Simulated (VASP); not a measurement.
**A VASP study of SmY (PBEsol + D3(BJ)): structure first, properties next**

What structure does SmY take at this level, and what are its properties? The steps: full relaxation (PBEsol + D3(BJ)), second relaxation, density, ELF and potential (PBEsol + D3(BJ)), band structure (PBEsol + D3(BJ)), total and projected DOS (PBEsol + D3(BJ)), zone-centre phonons (PBEsol + D3(BJ)), bands along the symmetry lines (PBEsol + D3(BJ) + SOC) and total energy, forces and stress (PBEsol + D3(BJ)) with a changed input. The cell is invented: it takes the structure of COD entry 2310227, HoIn (space group 221 there), with all of its atoms replaced by other elements, volume scaled by an estimate. It may not be a known or stable phase. Left out of this account: at least 1 further run (elastic: elastic constants of a metal on too coarse a mesh).

Main program and level: VASP 6.6.1; PBEsol with D3(BJ), spin-polarised from a ferromagnetic start (one magnetic atom a cell); plane waves and PAW (Sm, Y_sv), in the first sound run; inputs show where later runs differ.

The structure was built from a prototype and need not be the compound's stable phase.

**1. The starting structure**

Before any relaxation, the start is as follows. It takes space group Pm-3m (No. 221, cubic). Conventional cell: a = 4.048 Å, b = 4.048 Å, c = 4.048 Å, α = 90.00°, β = 90.00°, γ = 90.00°. Nearest to Sm lie 8 Y at 3.51 Å. Nearest to Y lie 8 Sm at 3.51 Å. It derives from HoIn. It takes the structure of COD entry 2310227, HoIn (space group 221 there), with all of its atoms replaced by other elements, volume scaled by an estimate. Farther neighbours are not listed.

**2. Full relaxation (PBEsol + D3(BJ))**

Properties are meant for the cell that this level of theory prefers, so cell and atoms are relaxed first (ISIF = 3) until forces and stress are small; EDIFFG sets the threshold. PBEsol restores the gradient expansion of exchange and is tuned for the cells of solids. A dispersion term adds the long-range attraction that semilocal functionals lack. D3 with Becke-Johnson damping keeps a finite attraction at short range.

Contents of INCAR:

```
SYSTEM = SmY
PREC = Accurate
ENCUT = 450
EDIFF = 1E-06
NELM = 100
ISMEAR = 1
SIGMA = 0.2
LREAL = .FALSE.
ALGO = Normal
GGA = PS
IVDW = 12
ISPIN = 2
MAGMOM = 5 0
LMAXMIX = 6
LORBIT = 11
LWAVE = .FALSE.
LCHARG = .FALSE.
IBRION = 2
NSW = 60
ISIF = 3
EDIFFG = -0.01
```

Contents of POSCAR:

```
SmY
1.0
    4.0482750000      0.0000000000      0.0000000000
    0.0000000000      4.0482750000      0.0000000000
    0.0000000000      0.0000000000      4.0482750000
Sm Y
1 1
Direct
    0.0000000000      0.0000000000      0.0000000000
    0.5000000000      0.5000000000      0.5000000000
```

Contents of KPOINTS:

```
Automatic mesh
0
Gamma
5 5 5
0 0 0
```

PAW data sets: Sm and Y_sv (PBE family, release 64).

On the command line:

```console
$ mpirun -np 1 vasp_std
```

Output:

```text
[banner, memory and clock lines left out]
running    1 mpi-ranks, on    1 nodes
 distrk:  each k-point on    1 cores,    1 groups
 distr:  one band on    1 cores,    1 groups

 POSCAR found type information on POSCAR SmY
 POSCAR found :  2 types and       2 ions
|                                                                             |
|               ----> ADVICE to this user running VASP <----                  |
|                                                                             |
|     You enforced a specific xc type in the INCAR file but a different       |
|     [... a line on the potential file left out ...]
|     I HOPE YOU KNOW WHAT YOU ARE DOING!                                     |
|                                                                             |

 LDA part: xc-table for (Slater+PW92), standard interpolation
 POSCAR, INCAR and KPOINTS ok, starting setup
 FFT: planning ... GRIDC
 FFT: planning ... GRID_SOFT
 FFT: planning ... GRID
 WAVECAR not read
 entering main loop
       N       E                     dE             d eps       ncg     rms          rms(c)
DAV:   1     0.173854009104E+03    0.17385E+03   -0.10261E+04   968   0.430E+03
DAV:   2     0.147516357616E+02   -0.15910E+03   -0.15008E+03  1040   0.405E+02
DAV:   3    -0.117345736741E+02   -0.26486E+02   -0.25264E+02  1320   0.141E+02
DAV:   4    -0.148249648523E+02   -0.30904E+01   -0.30031E+01  1568   0.383E+01
DAV:   5    -0.151174028495E+02   -0.29244E+00   -0.26851E+00  1448   0.104E+01    0.374E+01
DAV:   6    -0.295911851010E+02   -0.14474E+02   -0.46680E+01  1260   0.693E+01    0.994E+01
DAV:   7    -0.171694144610E+02    0.12422E+02   -0.57251E+01  1208   0.578E+01    0.222E+02
DAV:   8    -0.179129651595E+02   -0.74355E+00   -0.58912E+00  1488   0.103E+01    0.282E+01
DAV:   9    -0.186785758174E+02   -0.76561E+00   -0.11229E+01  1312   0.637E+01    0.613E+01
DAV:  10    -0.161258151281E+02    0.25528E+01   -0.11502E+01  1240   0.350E+01    0.196E+01
DAV:  11    -0.162114669178E+02   -0.85652E-01   -0.92058E-01  1520   0.487E+00    0.759E+00
DAV:  12    -0.162002992784E+02    0.11168E-01   -0.21591E-01  1372   0.707E+00    0.683E+00
DAV:  13    -0.161932190301E+02    0.70802E-02   -0.26075E-02  1404   0.182E+00    0.587E+00
DAV:  14    -0.161890461387E+02    0.41729E-02   -0.23483E-02  1384   0.272E+00    0.640E+00
DAV:  15    -0.161835589052E+02    0.54872E-02   -0.19967E-02  1420   0.272E+00    0.539E+00
DAV:  16    -0.161874791278E+02   -0.39202E-02   -0.95247E-03  1516   0.144E+00    0.531E+00
DAV:  17    -0.161880498760E+02   -0.57075E-03   -0.11422E-03  1496   0.380E-01    0.526E+00
DAV:  18    -0.161878856803E+02    0.16420E-03   -0.53008E-04  1432   0.499E-01    0.523E+00
DAV:  19    -0.161879564486E+02   -0.70768E-04    0.41730E-06  1456   0.131E-01    0.526E+00
DAV:  20    -0.161880389038E+02   -0.82455E-04   -0.16494E-04  1484   0.100E-01    0.528E+00
DAV:  21    -0.161882086409E+02   -0.16974E-03   -0.89808E-04  1108   0.250E-02    0.529E+00
DAV:  22    -0.161884588453E+02   -0.25020E-03   -0.19455E-03   884   0.257E-02    0.528E+00
DAV:  23    -0.161888543341E+02   -0.39549E-03   -0.35469E-03   740   0.225E-02    0.530E+00
DAV:  24    -0.161892028720E+02   -0.34854E-03   -0.31595E-03  1060   0.721E-02    0.527E+00
DAV:  25    -0.161897010347E+02   -0.49816E-03   -0.42605E-03  1224   0.590E-02    0.540E+00
DAV:  26    -0.161900382268E+02   -0.33719E-03   -0.32182E-03  1228   0.966E-02    0.543E+00
DAV:  27    -0.161902650535E+02   -0.22683E-03   -0.21680E-03   988   0.310E-02    0.546E+00
DAV:  28    -0.161904462472E+02   -0.18119E-03   -0.17101E-03   892   0.382E-02    0.544E+00
DAV:  29    -0.161907038559E+02   -0.25761E-03   -0.24656E-03   824   0.195E-02    0.540E+00
DAV:  30    -0.161908353665E+02   -0.13151E-03   -0.12853E-03   692   0.249E-02    0.528E+00
[...]
DAV:  39    -0.161907625306E+02   -0.12798E-04   -0.52466E-06  1052   0.231E-02    0.146E+00
DAV:  40    -0.161907883187E+02   -0.25788E-04   -0.20980E-05  1184   0.466E-02    0.133E+00
DAV:  41    -0.161908413888E+02   -0.53070E-04   -0.11349E-05  1236   0.427E-02    0.121E+00
DAV:  42    -0.161908476597E+02   -0.62709E-05   -0.97195E-06  1192   0.433E-02    0.110E+00
DAV:  43    -0.161908411816E+02    0.64782E-05   -0.96992E-06  1060   0.559E-02    0.101E+00
DAV:  44    -0.161908335693E+02    0.76122E-05   -0.12660E-05  1284   0.631E-02    0.879E-01
DAV:  45    -0.161908226920E+02    0.10877E-04   -0.18819E-05  1412   0.826E-02    0.628E-01
DAV:  46    -0.161908120279E+02    0.10664E-04   -0.34146E-05  1460   0.110E-01    0.324E-01
DAV:  47    -0.161908101915E+02    0.18365E-05   -0.14076E-05  1268   0.563E-02    0.175E-01
DAV:  48    -0.161908113781E+02   -0.11866E-05   -0.30281E-06   932   0.227E-02    0.834E-02
DAV:  49    -0.161908103685E+02    0.10096E-05   -0.47794E-06  1056   0.343E-02    0.585E-02
DAV:  50    -0.161908104114E+02   -0.42917E-07   -0.94991E-07   788   0.151E-02
|                                                                             |
|               ----> ADVICE to this user running VASP <----                  |
|                                                                             |
|     Your highest band is occupied at some k-points! Unless you are          |
|     performing a calculation for an insulator or semiconductor, without     |
|     unoccupied bands, you have included TOO FEW BANDS!! Please increase     |
|     the parameter NBANDS in file INCAR to ensure that the highest band      |
|     is unoccupied at all k-points. It is always recommended to include      |
|     a few unoccupied bands to accelerate the convergence of                 |
|     molecular-dynamics runs (even for insulators or semiconductors),        |
|     since the presence of unoccupied bands improves wavefunction            |
|     prediction and helps to suppress 'band-crossings'.                      |
|                                                                             |

   1 F= -.17017922E+02 E0= -.17017644E+02  d E =-.170179E+02  mag=     6.5443
 curvature:   0.00 expect dE= 0.000E+00 dE for cont linesearch  0.000E+00
 trial: gam= 0.00000 g(F)=  0.000E+00 g(S)=  0.120E+00 ort = 0.000E+00 (trialstep = 0.100E+01)
 search vector abs. value=  0.120E+00
 bond charge predicted
       N       E                     dE             d eps       ncg     rms          rms(c)
DAV:   1    -0.392504339499E+02   -0.23060E+02   -0.11042E+02  1300   0.126E+02    0.815E+01
DAV:   2    -0.218261226732E+03   -0.17901E+03   -0.16900E+03   984   0.309E+02    0.224E+03
DAV:   3    -0.240532862705E+03   -0.22272E+02   -0.26148E+02  1268   0.161E+02    0.220E+03
DAV:   4    -0.241956797993E+03   -0.14239E+01   -0.13194E+01  1112   0.277E+01    0.249E+03
DAV:   5    -0.139147335105E+03    0.10281E+03   -0.20109E+01  1164   0.382E+01    0.182E+03
DAV:   6    -0.404532580169E+02    0.98694E+02   -0.42574E+02  1272   0.437E+02    0.599E+02
DAV:   7    -0.116737605755E+02    0.28779E+02   -0.10945E+02  1364   0.881E+01    0.727E+01
DAV:   8    -0.154151267414E+02   -0.37414E+01   -0.78632E+00  1376   0.253E+01    0.488E+01
DAV:   9    -0.167780923104E+02   -0.13630E+01   -0.54253E+00  1312   0.334E+01    0.436E+01
DAV:  10    -0.156574753838E+02    0.11206E+01   -0.60932E+00  1280   0.318E+01    0.418E+01
DAV:  11    -0.164504718080E+02   -0.79300E+00   -0.89629E-01  1544   0.106E+01    0.408E+01
DAV:  12    -0.167107398839E+02   -0.26027E+00   -0.14559E-01  1432   0.277E+00    0.366E+01
DAV:  13    -0.168601881297E+02   -0.14945E+00   -0.38369E-02  1440   0.197E+00    0.292E+01
DAV:  14    -0.168300012971E+02    0.30187E-01   -0.46573E-02  1444   0.266E+00    0.226E+01
DAV:  15    -0.167745670373E+02    0.55434E-01   -0.15339E-02  1408   0.120E+00    0.223E+01
DAV:  16    -0.165784441986E+02    0.19612E+00   -0.25692E-02  1428   0.386E+00    0.214E+01
DAV:  17    -0.161745069063E+02    0.40394E+00   -0.34850E-01  1448   0.124E+01    0.115E+01
DAV:  18    -0.161631218856E+02    0.11385E-01   -0.79058E-02  1576   0.374E+00    0.858E+00
DAV:  19    -0.161799900308E+02   -0.16868E-01   -0.45464E-02  1500   0.262E+00    0.754E+00
DAV:  20    -0.161775302702E+02    0.24598E-02   -0.13324E-02  1376   0.984E-01    0.607E+00
DAV:  21    -0.161883708687E+02   -0.10841E-01   -0.49774E-02  1412   0.425E+00    0.604E+00
DAV:  22    -0.161804804888E+02    0.78904E-02   -0.57814E-03  1336   0.112E+00    0.524E+00
DAV:  23    -0.161752411216E+02    0.52394E-02   -0.48303E-03  1328   0.872E-01    0.471E+00
DAV:  24    -0.161916782925E+02   -0.16437E-01   -0.18282E-02  1392   0.233E+00    0.562E+00
DAV:  25    -0.161850110155E+02    0.66673E-02   -0.22577E-03  1304   0.759E-01    0.496E+00
DAV:  26    -0.161790780908E+02    0.59329E-02   -0.30721E-03  1300   0.938E-01    0.423E+00
DAV:  27    -0.161793467150E+02   -0.26862E-03   -0.27707E-04  1452   0.101E-01    0.416E+00
DAV:  28    -0.161780475549E+02    0.12992E-02   -0.55673E-04  1392   0.410E-01    0.386E+00
DAV:  29    -0.161770870206E+02    0.96053E-03   -0.10087E-03  1488   0.526E-01    0.359E+00
DAV:  30    -0.161769604558E+02    0.12656E-03   -0.23469E-04  1524   0.211E-01    0.349E+00
[...]
DAV:  46    -0.161770746373E+02    0.62035E-05   -0.11341E-06   580   0.182E-02    0.221E+00
DAV:  47    -0.161778300400E+02   -0.75540E-03   -0.21652E-03  1252   0.760E-01    0.297E+00
DAV:  48    -0.161777549646E+02    0.75075E-04   -0.17133E-04  1404   0.134E-01    0.241E+00
DAV:  49    -0.161774766670E+02    0.27830E-03   -0.13602E-04  1236   0.195E-01    0.162E+00
DAV:  50    -0.161770190199E+02    0.45765E-03   -0.13884E-03  1292   0.587E-01    0.458E-01
DAV:  51    -0.161770431268E+02   -0.24107E-04   -0.12679E-04  1368   0.864E-02    0.191E-01
DAV:  52    -0.161770512881E+02   -0.81613E-05   -0.32960E-05  1288   0.396E-02    0.354E-02
DAV:  53    -0.161770647520E+02   -0.13464E-04   -0.27429E-05  1152   0.862E-02    0.122E-01
DAV:  54    -0.161770600596E+02    0.46923E-05   -0.39003E-06   988   0.323E-02    0.913E-02
DAV:  55    -0.161770549800E+02    0.50797E-05   -0.19674E-06   824   0.313E-02    0.596E-02
DAV:  56    -0.161770518857E+02    0.30943E-05   -0.37332E-06   968   0.347E-02    0.212E-02
DAV:  57    -0.161770514391E+02    0.44652E-06   -0.93424E-07   748   0.252E-02
|                                                                             |
|               ----> ADVICE to this user running VASP <----                  |
|                                                                             |
|     Your highest band is occupied at some k-points! Unless you are          |
|     performing a calculation for an insulator or semiconductor, without     |
|     unoccupied bands, you have included TOO FEW BANDS!! Please increase     |
|     the parameter NBANDS in file INCAR to ensure that the highest band      |
|     is unoccupied at all k-points. It is always recommended to include      |
|     a few unoccupied bands to accelerate the convergence of                 |
|     molecular-dynamics runs (even for insulators or semiconductors),        |
|     since the presence of unoccupied bands improves wavefunction            |
|     prediction and helps to suppress 'band-crossings'.                      |
|                                                                             |

   2 F= -.17089352E+02 E0= -.17090000E+02  d E =-.714293E-01  mag=    -6.4413
[...]
3 F= -.17091101E+02 E0= -.17091979E+02  d E =-.731784E-01  mag=    -6.4265
[...]
4 F= -.17091012E+02 E0= -.17092095E+02  d E =-.730894E-01  mag=    -6.4188
 curvature:  -0.73 expect dE=-0.497E-03 dE for cont linesearch -0.497E-03
 ZBRENT: bracketing found
 ZBRENT: interpolating
 opt :   1.1815  next Energy=   -17.091165 (dE=-0.732E-01)
 bond charge predicted
       N       E                     dE             d eps       ncg     rms          rms(c)
DAV:   1    -0.162120948448E+02   -0.53741E-01   -0.13073E-01  1236   0.536E+00    0.582E+00
DAV:   2    -0.224725012418E+02   -0.62604E+01   -0.19976E+01  1188   0.550E+01    0.741E+01
DAV:   3    -0.159930200600E+02    0.64795E+01   -0.17601E+01  1188   0.377E+01    0.301E+01
DAV:   4    -0.161434720787E+02   -0.15045E+00   -0.12691E+00  1352   0.455E+00    0.243E+00
DAV:   5    -0.161570130458E+02   -0.13541E-01   -0.83312E-02  1528   0.233E+00    0.681E-01
DAV:   6    -0.161600480560E+02   -0.30350E-02   -0.22491E-02  1464   0.127E+00    0.794E-01
DAV:   7    -0.161599568613E+02    0.91195E-04   -0.24124E-03  1420   0.498E-01    0.621E-01
DAV:   8    -0.161598089890E+02    0.14787E-03   -0.62646E-04  1528   0.231E-01    0.495E-01
DAV:   9    -0.161597937106E+02    0.15278E-04   -0.10738E-04  1564   0.962E-02    0.414E-01
DAV:  10    -0.161598501399E+02   -0.56429E-04   -0.12072E-04  1456   0.241E-01    0.362E-01
DAV:  11    -0.161598349222E+02    0.15218E-04   -0.43452E-05  1500   0.784E-02    0.345E-01
DAV:  12    -0.161598371545E+02   -0.22323E-05   -0.11737E-05  1072   0.460E-02    0.340E-01
DAV:  13    -0.161598450203E+02   -0.78659E-05   -0.13778E-05  1092   0.724E-02    0.338E-01
DAV:  14    -0.161598458761E+02   -0.85572E-06   -0.39472E-06   884   0.309E-02
   5 F= -.17088738E+02 E0= -.17091034E+02  d E =-.708153E-01  mag=    -6.4206
 curvature:  -0.09 expect dE=-0.319E-06 dE for cont linesearch -0.319E-06
 trial: gam=-0.00529 g(F)=  0.939E-63 g(S)=  0.341E-05 ort = 0.641E-03 (trialstep = 0.104E+01)
 search vector abs. value=  0.197E-09
 reached required accuracy - stopping structural energy minimisation
```

Run time: 1.8 min. Hardware: 1 MPI rank of Intel Xeon 6975P-C (Granite Rapids), shared host; peak memory 0.21 GiB.

Lines that name or quote the potential files are left out of all logs, and their timing lines are given in words.

**Rerun: too few bands and LASPH was left off**

The log of the cell relaxation in step 2 has this warning:

```text
 -----------------------------------------------------------------------------
|                                                                             |
|               ----> ADVICE to this user running VASP <----                  |
|                                                                             |
|     Your highest band is occupied at some k-points! Unless you are          |
|     performing a calculation for an insulator or semiconductor, without     |
|     unoccupied bands, you have included TOO FEW BANDS!! Please increase     |
|     the parameter NBANDS in file INCAR to ensure that the highest band      |
|     is unoccupied at all k-points. It is always recommended to include      |
|     a few unoccupied bands to accelerate the convergence of                 |
|     molecular-dynamics runs (even for insulators or semiconductors),        |
|     since the presence of unoccupied bands improves wavefunction            |
|     prediction and helps to suppress 'band-crossings'.                      |
|                                                                             |
 -----------------------------------------------------------------------------
```

With 20 bands, the top one's occupation isn't zero at some k points. With no empty band above it, the run can't tell whether further states should be occupied. If they should, the Fermi level and all that follows from it are off.

The input of the same run doesn't set LASPH, which is off by default. Inside the PAW spheres, exchange and correlation then miss part of what the density's non-spherical shape contributes. That usually matters most for d and f shells, such as those of Sm and Y, and VASP doesn't warn of it.

The rerun has more bands and turns LASPH on. Changes to INCAR:

```diff
+KPAR = 2
+NBANDS = 40
+LASPH = .TRUE.
```

KPAR shares the k points among the ranks. Started by `mpirun -np 2 vasp_std`, it ends with:

```text
DAV:   9    -0.161831283295E+02    0.41941E-05   -0.15336E-05  2792   0.249E-02    0.133E-01
DAV:  10    -0.161831154193E+02    0.12910E-04   -0.13580E-05  2344   0.387E-02    0.497E-02
DAV:  11    -0.161831156765E+02   -0.25715E-06   -0.72572E-06  2464   0.292E-02
   6 F= -.17111018E+02 E0= -.17112242E+02  d E =-.695371E-01  mag=    -6.4142
 curvature:  -0.68 expect dE=-0.359E-05 dE for cont linesearch -0.359E-05
 trial: gam=-0.00673 g(F)=  0.212E-59 g(S)=  0.529E-05 ort = 0.780E-03 (trialstep = 0.104E+01)
 search vector abs. value=  0.343E-09
 reached required accuracy - stopping structural energy minimisation
```

The runs side by side:

| run | bands | LASPH | volume (Å³/atom) | moment of the cell (μB) | largest atomic moment (μB) | wall time |
| --- | --- | --- | --- | --- | --- | --- |
| first run | 20 | off | 29.647 | 6.420 | 5.560 | 1.8 min |
| test | 32 | on | 29.746 | 6.416 | 5.555 | 4 min |
| rerun | 40 | on | 29.677 | 6.414 | 5.553 | 4.1 min |

The last two rows agree within 0.069 Å³/atom and 0.003 μB. The warning on the bands is gone from the rerun's log. The first run was on 1 MPI rank of Intel Xeon 6975P-C (Granite Rapids), shared host. The new runs used another build of VASP 6.6.1, on 2 MPI ranks of AMD EPYC (Zen 4) in a virtual machine, shared host.

The volume goes from 29.647 to 29.677 Å³/atom (+0.1 %) and the largest atomic moment goes from 5.560 to 5.553 μB (-0.1 %). The other numbers above are still those of the first settings.

[end of part 1 of 6]

[Lines on the potential files, build, host, timing and source positions are cut from VASP's logs without a mark.]

[Logs are printed without paths, hosts, clocks, repeated set-up lines and the standing remarks that a program may print on its own settings, such as how far it seeks lower states.]

[Hosts, paths, dates, database ids (printed as entryN), source tags and the programs' standing remarks are cut or masked in the printed files.]

[In band tables of VASP the shares of atoms and orbitals are scaled to a sum of 1 inside the atoms' spheres.]
